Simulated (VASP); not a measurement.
# Vacuum and the quasiparticle gap of a sheet of Te2Pt, part 5 of 5

Wanted: the quasiparticle gap of a sheet of Te2Pt, and how far the repeats disturb it.

VASP 6.6.1, plane waves and PAW; the level of theory is named at each step.

So far, quasiparticle gap on the mesh (eV): step 5 (G0W0, box 11 Å, bands in the sums 320) 1.18; step 8 (G0W0, box 12.5 Å, bands in the sums 360, height 12.5) 1.20; step 11 (G0W0, box 14 Å, bands in the sums 408, height 14) 1.22.

**14. G0W0, box 18 Å, bands in the sums 520, height 18**

This step: G0W0 on PBE; plane waves and PAW (Pt_GW, Te_GW) (VASP 6.6.1).

Contents of INCAR:

```
SYSTEM = Te2Pt
PREC = Accurate
ENCUT = 300
ISMEAR = 0
SIGMA = 0.01
LREAL = .FALSE.
GGA = PE
NBANDS = 520
LASPH = .TRUE.
ALGO = EVGW0
NELMGW = 1
ENCUTGW = 90
NOMEGA = 48
PRECFOCK = Fast
NBANDSGW = 24
LWAVE = .FALSE.
LCHARG = .FALSE.
```

Contents of POSCAR:

```
Te2Pt
1.0
    4.1385417200      0.0000000000      0.0000000000
   -2.0692708600      3.5840822641      0.0000000000
    0.0000000000      0.0000000000     18.0000000000
Pt Te
1 2
Direct
    0.0000000000      0.0000000000      0.5000000000
    0.3333333333      0.6666666667      0.5737293379
    0.6666666667      0.3333333333      0.4262706621
```

Contents of KPOINTS:

```
Automatic mesh
0
Gamma
9 9 1
0 0 0
```

The projector-augmented-wave data sets are Pt_GW and Te_GW (PBE family, release 64).

Run with:

```console
$ mpirun -np 8 vasp_std
```

Output:

```text
[banner, memory and clock lines left out]
running    8 mpi-ranks, on    1 nodes
[...]
[... a notice as in an earlier step ...]

 [... a notice as in an earlier step ...]

 LDA part: xc-table for (Slater+PW92), standard interpolation
 found WAVECAR, reading the header
 POSCAR, INCAR and KPOINTS ok, starting setup
[...]
reading WAVECAR
 the WAVECAR file was read successfully
 initial charge from wavefunction
 available memory per node:     32.05 GB, setting MAXMEM to     32817

 The Fermi energy was updated, please check that it is located mid-gap
 values below the HOMO (VB) or above the LUMO (CB) will cause erroneous energies
 E-fermi :  -0.9531

 calculate exact exchange contribution
 the WAVEDER file was read successfully
energies w=
    0.000    0.000    0.305    0.000    0.608    0.000    0.909    0.000
    1.207    0.000    1.500    0.000    1.789    0.000    2.072    0.000
    2.350    0.000    2.622    0.000    2.890    0.000    3.154    0.000
[...]
total number of BLAS operations      34876.67 Gflops
NQ=   8    0.3333    0.1111    0.0000,
|.........|.........|.........|.........|.........|.........|.........|.........
 performed      19457000 updates of chi_q(r,r)
 total number of BLAS operations      41310.09 Gflops
NQ=   9    0.4444    0.1111    0.0000,
|.........|.........|.........|.........|.........|.........|.........|.........
 performed      21936000 updates of chi_q(r,r)
 total number of BLAS operations      46756.62 Gflops
NQ=  10    0.2222    0.2222    0.0000,
|.........|.........|.........|.........|.........|.........|.........|.........
 performed      24415000 updates of chi_q(r,r)
 total number of BLAS operations      52058.60 Gflops
NQ=  11    0.3333    0.2222    0.0000,
|.........|.........|.........|.........|.........|.........|.........|.........
 performed      27343000 updates of chi_q(r,r)
 total number of BLAS operations      58369.84 Gflops
NQ=  12    0.3333    0.3333    0.0000,
|.........|.........|.........|.........|.........|.........|.........|.........
 performed      28824000 updates of chi_q(r,r)
 total number of BLAS operations      61561.48 Gflops
 resolving degeneracies of screened two electron integrals

 calculate QP shifts <psi_nk| G(iteration)W_0 |psi_nk>: iteration 1
 entering main loop
```

It took 6.6 min on 8 MPI ranks of AMD EPYC 9R45, shared host; peak memory 6.1 GiB; 53 min of CPU time.

From OUTCAR (step 14):

```text
 QP shifts <psi_nk| G(iteration)W_0 |psi_nk>: iteration 1
 for sc-GW calculations column KS-energies equals QP-energies in previous step
 and V_xc(KS)=  KS-energies - (<T + V_ion + V_H > + <T+V_H+V_ion>^1  + <V_x>^1)
 k-point   1 :       0.0000    0.0000    0.0000
  band No.  KS-energies  QP-energies   sigma(KS)   V_xc(KS)     V^pw_x(r,r')   Z            occupation Imag(sigma)
    ...
      8      -2.9573      -3.3062     -12.3545     -11.8299     -15.4055       0.6651       2.0000       0.0904
      9      -1.7630      -2.1266     -10.0261      -9.4958     -10.7372       0.6855       2.0000       0.0754
     10      -1.4656      -1.8002     -11.5318     -11.0639     -12.0488       0.7151       2.0000       0.0406
     11      -1.4656      -1.8002     -11.5318     -11.0639     -12.0488       0.7151       2.0000       0.0406
     12       0.8482       1.1254     -11.2031     -11.6023      -8.4838       0.6945       0.0000      -0.1368
     13       0.8482       1.1254     -11.2031     -11.6023      -8.4838       0.6945       0.0000      -0.1368
     14       2.4221       2.5934      -5.5958      -5.8123      -2.7950       0.7915       0.0000      -0.1021
     15       2.7212       2.7515      -7.1039      -7.1433      -3.6915       0.7668       0.0000      -0.1009
    ...

[... 1 part as in an earlier step ...]

[... 2 further parts left out ...]
[key lines of the parts left out:]
E-fermi :  -0.9531
```

The gap is now 1.255 eV, +78 meV against the lowest cell. Of the change against the lowest cell, +5 meV is already in the starting gap. The sheet keeps a typed, unrelaxed lattice constant, and the Coulomb interaction between its repeats isn't cut. Spin-orbit coupling is left out.

**15. Ground state with more vacuum, box 23 Å, height 23**

This step: PBE; plane waves and PAW (Pt_GW, Te_GW) (VASP 6.6.1).

The cell is made 23 Å high around the same sheet, and the chain is run again; the band count grows with the volume, so that the sums reach the same energy.

Contents of INCAR:

```
SYSTEM = Te2Pt
PREC = Accurate
ENCUT = 300
EDIFF = 1E-08
NELM = 100
ISMEAR = 0
SIGMA = 0.01
LREAL = .FALSE.
ALGO = Normal
GGA = PE
NBANDS = 17
LASPH = .TRUE.
LORBIT = 11
LWAVE = .TRUE.
LCHARG = .FALSE.
KPAR = 8
```

Contents of POSCAR:

```
Te2Pt
1.0
    4.1385417200      0.0000000000      0.0000000000
   -2.0692708600      3.5840822641      0.0000000000
    0.0000000000      0.0000000000     23.0000000000
Pt Te
1 2
Direct
    0.0000000000      0.0000000000      0.5000000000
    0.3333333333      0.6666666667      0.5577012209
    0.6666666667      0.3333333333      0.4422987791
```

KPOINTS is that of step 14.

Run with:

```console
$ mpirun -np 8 vasp_std
```

Output:

```text
[... set-up lines as in an earlier step ...]
 entering main loop
       N       E                     dE             d eps       ncg     rms          rms(c)
DAV:   1     0.130225594199E+03    0.13023E+03   -0.52848E+03   618   0.626E+02
DAV:   2     0.743493332351E+01   -0.12279E+03   -0.11608E+03   664   0.149E+02
DAV:   3    -0.127898337117E+02   -0.20225E+02   -0.19924E+02   584   0.673E+01
DAV:   4    -0.139031185626E+02   -0.11133E+01   -0.11035E+01   640   0.214E+01
[...]
DAV:  21    -0.134594274709E+02   -0.71281E-07   -0.20126E-09   424   0.602E-04    0.483E-05
DAV:  22    -0.134594274900E+02   -0.19156E-07   -0.84809E-10   440   0.288E-04    0.147E-05
DAV:  23    -0.134594274947E+02   -0.46473E-08   -0.39882E-10   440   0.369E-04
   1 F= -.13459427E+02 E0= -.13459427E+02  d E =-.425787E-11
 writing wavefunctions
```

It took 11 s on 8 MPI ranks; peak memory 2.4 GiB; 80 s of CPU time.

From OUTCAR (step 15):

```text
  Total       -2.1184772     -2.1184772      0.0119534     -0.0000000      0.0000000      0.0000000
  in kB       -9.9490413     -9.9490413      0.0561371     -0.0000000      0.0000000      0.0000000
  external PRESSURE =      -6.6139818 kB  Pullay stress =       0.0000000 kB

 POSITION                                       TOTAL-FORCE (eV/Angst)
 -----------------------------------------------------------------------------------
      0.00000      0.00000     11.50000        -0.000000      0.000000      0.000000
     -0.00000      2.38939     12.82713         0.000000      0.000000      0.020634
      2.06927      1.19469     10.17287        -0.000000      0.000000     -0.020634
 -----------------------------------------------------------------------------------
    total drift:                                0.000000     -0.000000      0.000000

  FREE ENERGIE OF THE ION-ELECTRON SYSTEM (eV)
  ---------------------------------------------------
  free  energy   TOTEN  =       -13.4594274947 eV

  energy  without entropy=      -13.4594274947  energy(sigma->0) =      -13.45942749

[... 1 part as in an earlier step ...]

[... 2 further parts left out ...]
[key lines of the parts left out:]
E-fermi :  -2.0319
```

**16. Empty bands, box 23 Å, height 23**

The empty bands are made again, for the run that follows.

Contents of INCAR:

```
SYSTEM = Te2Pt
PREC = Accurate
ENCUT = 300
ISMEAR = 0
SIGMA = 0.01
LREAL = .FALSE.
GGA = PE
NBANDS = 664
LASPH = .TRUE.
ALGO = Exact
NELM = 1
LWAVE = .TRUE.
LCHARG = .FALSE.
LOPTICS = .TRUE.
NEDOS = 1000
CSHIFT = 0.1
```

POSCAR is that of step 15.

KPOINTS is that of step 15.

Run with:

```console
$ mpirun -np 8 vasp_std
```

Output:

```text
[banner, memory and clock lines left out]
running    8 mpi-ranks, on    1 nodes
[...]
[... a notice as in an earlier step ...]

 LDA part: xc-table for (Slater+PW92), standard interpolation
 found WAVECAR, reading the header
  number of bands has changed, file:    17 present:   664
  trying to continue reading WAVECAR, but it might fail
 POSCAR, INCAR and KPOINTS ok, starting setup
[...]
reading WAVECAR
 random initialization beyond band           17
 the WAVECAR file was read successfully
 initial charge from wavefunction
 entering main loop
       N       E                     dE             d eps       ncg     rms          rms(c)
DIA:   1    -0.134594274990E+02   -0.13459E+02    0.00000E+00     0   0.000E+00
   1 F= -.13459427E+02 E0= -.13459427E+02  d E =-.124537E-41
 writing wavefunctions
 optical routines
 imaginary and real dielectric function
 recalculating local potential from charge density
 direction            1
 direction            2
 direction            3
```

It took 2.7 min on 8 MPI ranks; peak memory 6.2 GiB.

From OUTCAR (step 16):

```text
  Total       -2.1184082     -2.1184082      0.0120685      0.0000000      0.0000000      0.0000000
  in kB       -9.9487175     -9.9487175      0.0566773      0.0000000      0.0000000      0.0000000
  external PRESSURE =      -6.6135859 kB  Pullay stress =       0.0000000 kB

 POSITION                                       TOTAL-FORCE (eV/Angst)
 -----------------------------------------------------------------------------------
      0.00000      0.00000     11.50000         0.000000      0.000000      0.000000
     -0.00000      2.38939     12.82713        -0.000000      0.000000      0.020633
      2.06927      1.19469     10.17287        -0.000000      0.000000     -0.020633
 -----------------------------------------------------------------------------------
    total drift:                                0.000000     -0.000000      0.000000

  FREE ENERGIE OF THE ION-ELECTRON SYSTEM (eV)
  ---------------------------------------------------
  free  energy   TOTEN  =       -13.4594274990 eV

  energy  without entropy=      -13.4594274990  energy(sigma->0) =      -13.45942750

[... 1 part as in an earlier step ...]

[... 2 further parts left out ...]
[key lines of the parts left out:]
E-fermi :  -1.9806
```

WAVECAR now holds 664 bands for 22 electrons.

**17. G0W0, box 23 Å, bands in the sums 664, height 23**

This step: G0W0 on PBE; plane waves and PAW (Pt_GW, Te_GW) (VASP 6.6.1).

Contents of INCAR:

```
SYSTEM = Te2Pt
PREC = Accurate
ENCUT = 300
ISMEAR = 0
SIGMA = 0.01
LREAL = .FALSE.
GGA = PE
NBANDS = 664
LASPH = .TRUE.
ALGO = EVGW0
NELMGW = 1
ENCUTGW = 90
NOMEGA = 48
PRECFOCK = Fast
NBANDSGW = 24
LWAVE = .FALSE.
LCHARG = .FALSE.
```

POSCAR is that of step 16.

KPOINTS is that of step 16.

Run with:

```console
$ mpirun -np 8 vasp_std
```

Output:

```text
[banner, memory and clock lines left out]
running    8 mpi-ranks, on    1 nodes
[...]
[... a notice as in an earlier step ...]

 [... a notice as in an earlier step ...]

 LDA part: xc-table for (Slater+PW92), standard interpolation
 found WAVECAR, reading the header
 POSCAR, INCAR and KPOINTS ok, starting setup
[...]
reading WAVECAR
 the WAVECAR file was read successfully
 initial charge from wavefunction
 available memory per node:     32.02 GB, setting MAXMEM to     32785

 The Fermi energy was updated, please check that it is located mid-gap
 values below the HOMO (VB) or above the LUMO (CB) will cause erroneous energies
 E-fermi :  -1.7279

 calculate exact exchange contribution
 the WAVEDER file was read successfully
energies w=
    0.000    0.000    0.305    0.000    0.608    0.000    0.910    0.000
    1.207    0.000    1.501    0.000    1.789    0.000    2.072    0.000
    2.350    0.000    2.623    0.000    2.891    0.000    3.155    0.000
[...]
total number of BLAS operations      73147.18 Gflops
NQ=   8    0.3333    0.1111    0.0000,
|.........|.........|.........|.........|.........|.........|.........|.........
 performed      24891000 updates of chi_q(r,r)
 total number of BLAS operations      86517.04 Gflops
NQ=   9    0.4444    0.1111    0.0000,
|.........|.........|.........|.........|.........|.........|.........|.........
 performed      28062000 updates of chi_q(r,r)
 total number of BLAS operations      97838.93 Gflops
NQ=  10    0.2222    0.2222    0.0000,
|.........|.........|.........|.........|.........|.........|.........|.........
 performed      31233000 updates of chi_q(r,r)
 total number of BLAS operations     109059.35 Gflops
NQ=  11    0.3333    0.2222    0.0000,
|.........|.........|.........|.........|.........|.........|.........|.........
 performed      34978000 updates of chi_q(r,r)
 total number of BLAS operations     122309.40 Gflops
NQ=  12    0.3333    0.3333    0.0000,
|.........|.........|.........|.........|.........|.........|.........|.........
 performed      36874000 updates of chi_q(r,r)
 total number of BLAS operations     128979.25 Gflops
 resolving degeneracies of screened two electron integrals

 calculate QP shifts <psi_nk| G(iteration)W_0 |psi_nk>: iteration 1
 entering main loop
```

Run time: 12 min. Hardware: 8 MPI ranks; peak memory 9 GiB.

From OUTCAR (step 17):

```text
 QP shifts <psi_nk| G(iteration)W_0 |psi_nk>: iteration 1
 for sc-GW calculations column KS-energies equals QP-energies in previous step
 and V_xc(KS)=  KS-energies - (<T + V_ion + V_H > + <T+V_H+V_ion>^1  + <V_x>^1)
 k-point   1 :       0.0000    0.0000    0.0000
  band No.  KS-energies  QP-energies   sigma(KS)   V_xc(KS)     V^pw_x(r,r')   Z            occupation Imag(sigma)
    ...
      8      -3.7322      -4.1071     -12.3948     -11.8299     -15.4047       0.6638       2.0000       0.0672
      9      -2.5378      -2.9244     -10.0605      -9.4957     -10.7305       0.6845       2.0000       0.0753
     10      -2.2404      -2.5998     -11.5678     -11.0639     -12.0577       0.7134       2.0000       0.0408
     11      -2.2404      -2.5998     -11.5678     -11.0639     -12.0577       0.7134       2.0000       0.0408
     12       0.0734       0.3688     -11.1761     -11.6023      -8.4794       0.6933       0.0000      -0.1483
     13       0.0734       0.3688     -11.1761     -11.6023      -8.4794       0.6933       0.0000      -0.1483
     14       1.6553       1.8597      -5.6724      -5.9315      -2.8600       0.7891       0.0000      -0.1081
     15       1.9392       1.9812      -6.9020      -6.9566      -3.5809       0.7684       0.0000      -0.1012
    ...

[... 1 part as in an earlier step ...]

[... 2 further parts left out ...]
[key lines of the parts left out:]
E-fermi :  -1.7279
```

The gap is now 1.298 eV, +121 meV against the lowest cell. Of the change against the lowest cell, +5 meV is already in the starting gap. The sheet keeps a typed, unrelaxed lattice constant, and the Coulomb interaction between its repeats isn't cut. Spin-orbit coupling is left out.

**18. Summary**

This step: GW series: G0W0 on PBE; plane waves and PAW (VASP 6.6.1).

No new run; the numbers come from the runs before.

Gaps by cell height:

| cell height (Å) | bands | Kohn-Sham gap at PBE (eV) | quasiparticle gap (eV) | direct quasiparticle gap (eV) | cost (core minutes) |
| --- | --- | --- | --- | --- | --- |
| 11 | 320 | 0.6889 | 1.177 | 1.232 | 22.8 |
| 12.5 | 360 | 0.693 | 1.2 | 1.253 | 28.53 |
| 14 | 408 | 0.6936 | 1.216 | 1.268 | 36 |
| 18 | 520 | 0.6938 | 1.255 | 1.308 | 62.67 |
| 23 | 664 | 0.6938 | 1.298 | 1.351 | 116.4 |

**19. Outcome**

* G0W0 on PBE, 320 bands, ENCUTGW 90 eV, NOMEGA 48, mesh 9×9×1: 0.689 → 1.177 eV

In words: G0W0 gives a quasiparticle gap of 1.177 eV on the mesh in the lowest cell, 0.49 eV over the PBE gap on the same mesh. On mesh and path the starting valence top lies at (0.121, 0.121) and the conduction bottom at (0.227, 0), so the starting gap is indirect. The GW mesh misses an edge: at the starting level the gap along the path is 0.02 eV smaller, and with that offset the quasiparticle gap would be about 1.15 eV. From a height of 11 to 23 Å the starting gap changes by +5 meV and the G0W0 gap by +121 meV: the repeated sheets screen one another through the long-range Coulomb interaction, which isn't cut here. A line against one over the height, fitted to all points, misses them by up to 7 meV and gives 1.40 eV at infinite height. Fitted without the tallest cell, the line predicts 1.280 eV for it, against 1.298 eV computed. The in-plane mesh is fixed, and for a sheet its error grows with the height, so the extrapolated value isn't the converged gap of the free sheet. Bands, response cutoff and mesh weren't tested for convergence. Spin-orbit coupling is left out; with Pt and Te in the cell it can split or shift band edges, by an amount that depends on which atoms form them and isn't tested here. The in-plane lattice constant was typed and not relaxed; the sheet is stretched, by 2.3 N/m, and the gaps belong to that strained sheet. Not tabulated here, as repeats of values shown or as unfit to read for their mesh, reference level or band range: pressures of a box with vacuum or a charge (ground state, ground state with more vacuum, relaxation); gaps (empty bands, relaxation); eps2 curves (empty bands); eps1 curves and static values (empty bands).

**Going back to the frequency grid**

VASP gave no warning about it, but the frequency grid of the run of step 17 is coarse. NOMEGA = 48 has to cover frequencies up to 114 eV, and near 10 eV its points are 0.58 eV apart. A coarse grid also brings a wide broadening, because the default CSHIFT goes as OMEGAMAX/NOMEGA, and that shifts the quasiparticle levels.

The rerun takes more frequencies, sets the end of the grid's dense part (OMEGAMAX), and fixes CSHIFT so that grid and broadening can be tested one at a time. After a fresh ground state and empty bands, the GW step runs with these changes:

```diff
-NOMEGA = 48
+NOMEGA = 384
+MAXMEM = 1400
+OMEGAMAX = 30
+CSHIFT = 0.2
```

MAXMEM only caps each rank's memory. Started by `mpirun -np 8 vasp_std`, it gives these band edges in OUTCAR:

```text
 k-point   6 :       0.1111    0.1111    0.0000
  band No.  KS-energies  QP-energies   sigma(KS)   V_xc(KS)     V^pw_x(r,r')   Z            occupation Imag(sigma)
    ...
     11      -2.0748      -2.4377     -10.5640     -10.0427     -10.9699       0.6963       2.0000       0.0157
    ...
 k-point   3 :       0.2222    0.0000    0.0000
  band No.  KS-energies  QP-energies   sigma(KS)   V_xc(KS)     V^pw_x(r,r')   Z            occupation Imag(sigma)
    ...
     12      -1.3810      -1.1787     -10.2611     -10.5448      -8.1405       0.7128       0.0000      -0.0767
```

One finer run alone wouldn't show convergence, so it is part of a series:

| run | NOMEGA | OMEGAMAX (eV) | CSHIFT (eV) | spacing near 10 eV (eV) | gap (eV) | wall time |
| --- | --- | --- | --- | --- | --- | --- |
| first run | 48 | default | default | 0.58 | 1.298 | 12 min |
| the same again | 48 | default | default | 0.58 | 1.298 | 16 min |
| test | 192 | 30 | 0.4 | 0.28 | 1.320 | 21 min |
| test | 192 | 30 | 0.2 | 0.28 | 1.257 | 24 min |
| rerun | 384 | 30 | 0.2 | 0.14 | 1.259 | 30 min |
| test | 384 | 30 | 0.1 | 0.14 | 1.240 | 29 min |

Doubling the grid from 192 to 384 points moves the gap by 2 meV. Halving the broadening from 0.4 to 0.2 eV moves it by 63 meV, and halving it again by 19 meV. So the frequency integration is now good to about 0.05 eV. The first run was on 8 MPI ranks of AMD EPYC 9R45 (Zen 5), shared host. The new runs used another build of VASP 6.6.1, on 8 MPI ranks of AMD EPYC (Zen 3) in a virtual machine, shared host.

Each of these GW runs was repeated in this way:

| run | first gap (eV) | rerun (eV) | change (eV) | direct gap (eV) | NOMEGA | last doubling (eV) | wall time, on various hosts |
| --- | --- | --- | --- | --- | --- | --- | --- |
| G0W0 on PBE, 320 bands, third cell vector 11.000 Å | 1.177 | 1.146 | -0.031 | 1.232 → 1.200 | 48 → 384 | +0.001 | 2.5 min (8 ranks) → 6.6 min (8 ranks) |
| G0W0 on PBE, 360 bands, third cell vector 12.500 Å | 1.200 | 1.170 | -0.030 | 1.253 → 1.222 | 48 → 384 | +0.002 | 3.1 min (8 ranks) → 5.5 min (8 ranks) |
| G0W0 on PBE, 408 bands, third cell vector 14.000 Å | 1.216 | 1.185 | -0.031 | 1.268 → 1.236 | 48 → 384 | +0.002 | 3.9 min (8 ranks) → 7 min (12 ranks) |
| G0W0 on PBE, 520 bands, third cell vector 18.000 Å (step 14) | 1.255 | 1.220 | -0.035 | 1.308 → 1.272 | 48 → 384 | +0.002 | 6.6 min (8 ranks) → 9.8 min (13 ranks) |
| G0W0 on PBE, 664 bands, third cell vector 23.000 Å (step 17) | 1.298 | 1.259 | -0.039 | 1.351 → 1.311 | 48 → 384 | +0.002 | 12 min (8 ranks) → 30 min (8 ranks) |

The coarse grids put every gap too high, by 0.03 to 0.04 eV. The reruns' values replace them. Differences between these gaps change by up to 0.008 eV. Any other number above that rests on the quasiparticle levels is still that of the coarse grid. The reruns keep the bands, response cutoff and k mesh of the first, so they say nothing about convergence in those.

[Lines on the potential files, build, host, timing and source positions are cut from VASP's logs without a mark.]

[Logs are printed without paths, hosts, clocks, repeated set-up lines and the standing remarks that a program may print on its own settings, such as how far it seeks lower states.]

[Hosts, paths, dates, database ids (printed as entryN), source tags and the programs' standing remarks are cut or masked in the printed files.]

[Pressures printed for these runs are not shown converged in the cutoff: they can be off by several GPa and have the wrong sign.]

[In band tables of VASP the shares of atoms and orbitals are scaled to a sum of 1 inside the atoms' spheres.]
